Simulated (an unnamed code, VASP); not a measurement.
# C: VASP beside the unnamed code, part 2 of 2

One calculation is typed for both programs; each brings its own data sets. How far apart do they land? The cell is taken from a series of runs on this material, whose earlier steps may have relaxed, scaled, displaced or heated it; both programs get it as it stands.

VASP 6.6.1 and the unnamed code.

So far: The starting structure; VASP: zone-centre phonons, PBEsol.

## 3. The unnamed code: zone-centre phonons, PBEsol

Level of this step: the unnamed code beside VASP: Kohn-Sham DFT, plane waves, PBEsol (unnamed code).

The unnamed code runs on its default PAW (the set named soft_2) files.

The same cell, functional, mesh and smearing now go to the unnamed code, which takes its cutoff from its data sets.

input.yaml reads:

```yaml
crystal:
  lattice:
    - [2.4588317752, 0.0, 0.0]
    - [-1.2294158876, 2.129410781, 0.0]
    - [0.0, 0.0, 23.8]
  atoms:
    - { symbol: C, position: [0.3333333333, 0.6666666667, 0.4201680672] }
    - { symbol: C, position: [0.6666666667, 0.3333333333, 0.4201680672] }
  periodic: [true, true, false]
kpoints:
  mp_grid: { grid: [21, 21, 1] }
hamiltonian:
  xc: pbesol
scf:
  occupations: { method: methfessel_paxton, width: 0.15 }
output:
  eigenvalues: true
phonons:
  method: dfpt
  qmesh: [7, 7, 1]
  temperatures: { t_max: 1000, t_step: 50 }
  qpath:
    path:
      - [0.0, 0.0, 0.0]
      - [0.5, 0.0, 0.0]
      - [0.33333333, 0.33333333, 0.0]
      - [0.0, 0.0, 0.0]
    npoints: 10
```

On the command line:

```
$ dft run input.yaml --threads 8 --pin off --max-ram 14336MiB --backend cpu --events-out ev --progress --plain --runs-dir out
```

Numbers of over 12 decimals in the logs are rounded to 6 here.

Output:

```text
Warning: crystal.symmetry: narrowed to the stabiliser of the run's FFT grids — unitary ops 24 → 12. A phonons.method: dfpt run fills in the rows of the dynamical matrix that it does not solve by its symmetry operations, which is exact only for operations that map its FFT grids onto themselves: filled in by any other, the frequencies could depend on the order in which like atoms are typed, or, by more than the grids' own error, on where the crystal sits among the grids' points. Excluded: 12 operations. The run can therefore solve more perturbations, solve them on more k-points, or both, and cost more. [rest of the remark cut]
Engine: dft, aarch64-unknown-linux-gnu
Pseudopotentials: kind: paw
Pseudopotential: C, paw, valence charge 4, recommended cutoff 420 eV (normal), C.paw
Functional definition: PBEsol
  exchange = pbesol_x
  correlation = pbesol_c
Crystal: 2 atoms, lattice volume = 124.614 Å³
Basis set: ecut = 420 eV, 2353 PW (Γ), exchange–correlation on 36×36×320 points (8 copies of the dense FFT grid, shifted against one another)
Bands: 8, of which v1, the nominal top of the filled ones, is band 4 counted from 1 (3 counted from 0)
Symmetry: 24 space group operations
k-points: 48 of 441 (irreducible under 12 space group operations)
Non-local potential: C, projectors of the file, l = 0: 2, l = 1: 2, l = 2: 1
PAW form: soft (Blöchl's): semilocal exchange-correlation on the pseudo side does not see the compensation charge
PAW frozen core: C, regenerated for the run's functional, and the local potential with it (the file was generated under x = pbe(κ = 0.804, μ = 0.219515), c = pbe(β = 0.066725))
PAW one-centre angular grid: C, 110 points (default); XC on 64 Gauss nodes
Initial density: superposition of atomic densities (neutral atoms: chi_scale 0, normalization atom), corrected by the library's trained network
Initial wavefunctions: pseudopotential atomic-orbital guess
Functional: x = pbesol(κ = 0.804, μ = 0.123457), c = pbesol(β = 0.046)
SCF iter   1: F=—  HF=-493.372125 eV  |F-HF|=—  |Δ(HF+E_count)|=         —  Δρ=1.62e-3  dr2=1.70e-3  ethr=1.77e-3  ⟨swp⟩=7.8  Hψ=3614  notcnv=0
preconditioner: auto → LDOS  [metal: Δε(μ)=0.000 eV  Ē_g=16.272 eV  σ=0.150 eV  W_gap=0.00  n_scr=12 (ndim 8)  ℏωp=9.4 eV  f_vac=0.813  D(μ)=0.10/eV (n_scr^D=2)  β→1.0]
SCF iter   2: F=—  HF=-493.373577 eV  |F-HF|=—  |Δ(HF+E_count)|=   1.45e-3  S|Δr|=    0.00e0  Δρ=1.80e-4  dr2=2.83e-5  ethr=2.12e-5  ⟨swp⟩=2.7  Hψ=1237  notcnv=0
SCF iter   3: F=—  HF=-493.373571 eV  |F-HF|=—  |Δ(HF+E_count)|=   5.66e-6  S|Δr|=    0.00e0  Δρ=1.98e-5  dr2=1.71e-7  ethr=3.54e-7  ⟨swp⟩=3.0  Hψ=675  notcnv=0
SCF iter   4: F=—  HF=-493.373573 eV  |F-HF|=—  |Δ(HF+E_count)|=   1.85e-6  S|Δr|=    0.00e0  Δρ=3.80e-6  dr2=2.09e-8  ethr=2.14e-9  ⟨swp⟩=3.3  Hψ=730  notcnv=0
SCF iter   5: F=—  HF=-493.373573 eV  |F-HF|=—  |Δ(HF+E_count)|=   1.29e-9  S|Δr|=    0.00e0  Δρ=3.83e-7  dr2=1.10e-10  ethr=2.61e-10  ⟨swp⟩=2.7  Hψ=641  notcnv=0
SCF iter   6: F=-493.373573 eV  HF=-493.373573 eV  |F-HF|=1.92e-11  |Δ(HF+E_count)|=   8.91e-9  S|Δr|=    0.00e0  Δρ=6.28e-8  dr2=1.89e-12  ethr=1.00e-12  ⟨swp⟩=15.8  Hψ=3579  notcnv=0
SCF 1 converged in 6 iterations: F = -493.373573 eV  dr2 = 1.89e-12
  greatest PAW one-centre occupation: 0.672 electrons in one spin orbital (limit 2), on the C atom at site 1 (counted from 0), in its partial waves of l = 0
NSCF: frozen V_eff on 48 k-points
NSCF: frozen V_eff on 121 k-points
DFPT response loops at q = (0, 0, 0) (fractional): preconditioner auto → none (partly filled bands, converged f_vac=0.822); β = 0.50; Broyden in place of MSR1
NSCF: frozen V_eff on 462 k-points
DFPT response loops at q = (0, 0.142857, 0) (fractional): mixed as the last ones told, above
NSCF: frozen V_eff on 462 k-points
DFPT response loops at q = (0, 0.285714, 0) (fractional): mixed as the last ones told, above
NSCF: frozen V_eff on 462 k-points
DFPT response loops at q = (0, 0.428571, 0) (fractional): mixed as the last ones told, above
NSCF: frozen V_eff on 882 k-points
DFPT response loops at q = (0.142857, 0.142857, 0) (fractional): mixed as the last ones told, above
NSCF: frozen V_eff on 882 k-points
DFPT response loops at q = (0.142857, 0.285714, 0) (fractional): mixed as the last ones told, above
NSCF: frozen V_eff on 462 k-points
DFPT response loops at q = (0.142857, 0.428571, 0) (fractional): mixed as the last ones told, above
NSCF: frozen V_eff on 882 k-points
DFPT response loops at q = (0.285714, 0.285714, 0) (fractional): mixed as the last ones told, above
SCF converged after 6 iterations
Stability not checked: this state was not tested for a lower state beside it, because cold or Methfessel-Paxton smearing, or corrected tetrahedra, fill the levels in a way that the test cannot read (fill_not_monotonic; see scf.lower_state_search)
Free energy (F): -493.373573 eV
Harris-Foulkes:  -493.373573 eV  (|F-HF|=1.92e-11)
Internal energy: -493.373189 eV  (E = F + TS)
E sigma→0 (E₀):  -493.373477 eV
Entropy (-TS):   -0.000384 eV (-0.192 meV/atom)
Fermi energy:    -4.307586 eV
Step filling:    the computed levels leave a gap of 0.0000 eV = 0.0 smearing widths at the electron count; against every level under it full and every level over it empty, smearing changes F+E_penalty+E_count by -0.384 meV and its σ→0 estimate by -0.288 meV
--- Per-component energies (eV) ---
  E_band       = -107.749662
  E_kinetic    = 181.647792
  E_local      = -6177.086779  (includes V_loc(G=0)·N_el)
  E_nonlocal   = 54.834692
  E_hartree    = 2982.492730
  E_xc         = -95.138914
  E_vxc        = -118.221452  (∫ρ·V_xc dr)
  E_paw        = -190.966508  (= ΣΔE_a)
  E_vpaw       = -13.909361  (= ΣTr[D̂ρ^β])
  E_aug_tail   = 0.000016  (compensation charges beyond the density's cutoff)
  E_ewald      = 2750.801580
  E_core_change = 0.042201  (= ΣΔE_core)
  E_smearing   = -0.000384  (= −TS)
  E_closure    = 0.000000  (closes the sum)
  Σ components = -493.373573   (vs F -493.373573, Δ=0.00e0)
--- Band table (eV; the first three rows and the last of 48) ---
  k-point 0: bands = ["-23.8605", "-12.0164", "-7.3121", "-7.3121", "-0.9288 (-0.9291°)", "-0.1556 (-0.1752°)", "0.4862", "0.7627"]
  k-point 1: bands = ["-23.8066", "-11.9517", "-7.5329", "-7.4301", "-0.8559 (-0.8562°)", "-0.0813 (-0.1008°)", "0.5609", "0.8372"]
  k-point 2: bands = ["-23.6453", "-11.7580", "-8.1530", "-7.7532", "-0.6369 (-0.6372°)", "0.1414 (0.1222°)", "0.7852", "1.0607"]
  k-point 47: bands = ["-16.8715", "-16.8715", "-14.9807", "-4.3076", "-4.3076", "6.2099", "8.6818", "8.6818"]
  ° read free of the cell's end (the report's vacuum.weakly_bound_levels)
--- Phonons (Γ-DFPT): 2 representative perturbations + reference (Σ response iterations 8) ---
  ASR residual: 8.872e-5 → 0.000e0 eV/Å²; symmetrization residual: 2.518e-13 eV/Å²
  The last average, over the group as it would stand without the narrowing to the FFT grids, took up to 2.132e-14 eV/Å² of the zone centre's force constants
  ASR residual per site (eV/Å²): 8.87e-5 8.87e-5
  Γ frequencies (cm⁻¹): 0.00 0.00 0.00 877.13 1526.75 1526.75
--- Phonons (arbitrary-q DFPT): 8 irreducible q on the 7×7×1 mesh ---
  q = [0.0000, 0.0000, 0.0000] (star 1, of the zone-centre solve; hermiticity 4.86e-15, symmetrization 4.42e-15, taken by the last average 2.76e-16): -0.00 0.00 0.00 877.13 1526.75 1526.75
  q = [0.0000, 0.1429, 0.0000] (star 6, 6 solved perturbations on 231 of 441 k-point pairs; hermiticity 3.15e-8, symmetrization 4.57e-9, taken by the last average 9.56e-9): 52.08 292.22 473.78 860.93 1540.83 1619.02
  q = [0.0000, 0.2857, 0.0000] (star 6, 6 solved perturbations on 231 of 441 k-point pairs; hermiticity 3.58e-8, symmetrization 3.54e-9, taken by the last average 6.75e-9): 202.31 503.63 802.06 889.16 1468.91 1581.48
  q = [0.0000, 0.4286, 0.0000] (star 6, 6 solved perturbations on 231 of 441 k-point pairs; hermiticity 2.06e-8, symmetrization 8.25e-10, taken by the last average 4.99e-9): 409.49 606.05 678.92 1217.36 1420.05 1449.35
  q = [0.1429, 0.1429, 0.0000] (star 6, 2 solved perturbations in 672 linear systems a pass and spin channel, the states on 441 of 441 k-point pairs; hermiticity 5.22e-8, symmetrization 1.33e-11, taken by the last average 8.02e-9): 149.67 518.62 749.06 823.45 1478.05 1596.43
  q = [0.1429, 0.2857, 0.0000] (star 12, 6 solved perturbations on 441 of 441 k-point pairs: no pair is spared here; hermiticity 1.38e-8, symmetrization 4.88e-9, taken by the last average 6.18e-9): 319.03 697.54 730.88 1048.23 1417.65 1495.59
  q = [0.1429, 0.4286, 0.0000] (star 6, 3 solved perturbations on 231 of 441 k-point pairs; hermiticity 1.25e-8, symmetrization 6.11e-12, taken by the last average 6.56e-9): 471.06 614.77 751.61 1289.82 1327.39 1399.55
  q = [0.2857, 0.2857, 0.0000] (star 6, 2 solved perturbations in 672 linear systems a pass and spin channel, the states on 441 of 441 k-point pairs; hermiticity 4.01e-8, symmetrization 2.09e-11, taken by the last average 5.89e-9): 452.91 611.18 928.11 1156.82 1332.35 1352.61
  sum rule: each row above includes the acoustic sum rule's correction from the zone centre's row sums; it moved no ω² by more than (1.42 cm⁻¹)²
  mesh force constants: q→R imaginary residual 0.00e0; ASR residual 8.872e-5 → 0.000e0 eV/Å²; symmetrization residual 4.974e-14 eV/Å²
  interpolated dispersion: 31 rows × 6 modes
  density of states and harmonic sums: on the 35×35×1 q-mesh, interpolated from the force constants of a 7×7×1 supercell (no non-analytic term)
  largest difference from the sums on the solved wave vectors: F 1.48e-2 eV, S 1.99e-5 and C_V 5.07e-6 eV/K
  zero-point energy: 0.342897 eV/cell   skipped modes (ω ≤ 0): 3   left out of the sums: 4.08e-4 of the cell's modes: C_V's classical limit lies that fraction below 3 k_B per atom; for a crystal, a wire or a layer, F and S can be off by more, and a phonons.interpolated_qmesh denser along its periods is the remedy for the sampling
```

The job ended after 1.7 min (8 threads of Arm Neoverse V1, shared host).

## 4. Comparison

Known differences besides the potentials themselves: the unnamed code cuts the interaction across the vacuum, VASP repeats the sheet with a dipole correction (LDIPOL); VASP's run holds the zone centre alone; the cutoff is 420 eV in the unnamed code and 600 eV in VASP; the unnamed code makes its cores anew for this functional, VASP keeps those of its PBE data sets. Total energies have different zeros and are not compared.

The two programs side by side:

```tsv
quantity	unnamed code	VASP	difference
optical mode 1 (cm⁻¹)	877.1	875.3	+0.21 %
optical mode 2 to 3 (cm⁻¹)	1526.8	1530.7	-0.26 %
```

Modes are paired by rising frequency, not by their patterns, so a pair may set unlike modes beside each other; they are those without the splitting of longitudinal modes. Where the cell holds vacuum, a pressure given here is an average over it and none of the material.

## 5. Outcome

- r.m.s. difference of the optical zone-centre modes, each program's sorted by frequency (zone-centre phonons, PBEsol): 3.4 cm⁻¹

In words: The r.m.s. difference of the optical zone-centre modes, each program's sorted by frequency is 3.4 cm⁻¹ (zone-centre phonons, PBEsol). How closely two codes agree says nothing of how well the functional describes the real material.

## A check: the dipole correction in a response run

The run discussed here is from an earlier part, so its input isn't shown above.

The input of VASP's phonon run of C at PBEsol combines linear response (IBRION = 8) with the dipole correction (LDIPOL). VASP doesn't warn of that, but in this version the combination can spoil the modes that move atoms along the normal.

The rerun leaves the dipole correction out. Changes to INCAR:

```diff
-LDIPOL = .TRUE.
-IDIPOL = 3
-DIPOL = 0.5 0.5 0.42
-LVHAR = .TRUE.
```

The runs side by side:

| run | LDIPOL |
| --- | --- |
| first run | on |
| rerun | off |
| finite displacements | on |

The modes in cm⁻¹, with imaginary ones negative and each column sorted, so that a row need not be the same vibration throughout:

| no. | first run | rerun | finite displacements | unnamed code, unchanged |
| --- | --- | --- | --- | --- |
| 1 | 0.0 | 0.0 | 0.0 | 0.0 |
| 2 | 0.0 | 0.0 | 0.0 | 0.0 |
| 3 | 0.0 | 0.0 | 0.0 | 0.0 |
| 4 | 875.3 | 875.3 | 875.3 | 877.1 |
| 5 | 1530.7 | 1530.7 | 1542.6 | 1526.8 |
| 6 | 1530.7 | 1530.7 | 1542.6 | 1526.8 |

Finite displacements (IBRION = 6) are an independent check, and do work with the dipole correction. Row by row, the rerun and that check differ by at most 11.9 cm⁻¹. The first run was on 2 MPI ranks of Intel Xeon 6975P-C (Granite Rapids), shared host. The new runs used another build of VASP 6.6.1, on 2 MPI ranks of AMD EPYC (Zen 3) in a virtual machine, shared host.

Row by row, the first run and the rerun differ by at most 0.1 cm⁻¹. Row by row, the rerun and the unnamed code differ by at most 4.0 cm⁻¹. The other numbers above are still those of the first settings.

[Lines on the potential files, build, host, timing and source positions are cut from VASP's logs without a mark.]

[Logs are printed without paths, hosts, clocks, repeated set-up lines and the standing remarks that a program may print on its own settings, such as how far it seeks lower states.]

[Hosts, paths, dates, database ids (printed as entryN), source tags and the programs' standing remarks are cut or masked in the printed files.]

[VASP runs that did not converge can be left out without a line of their own.]
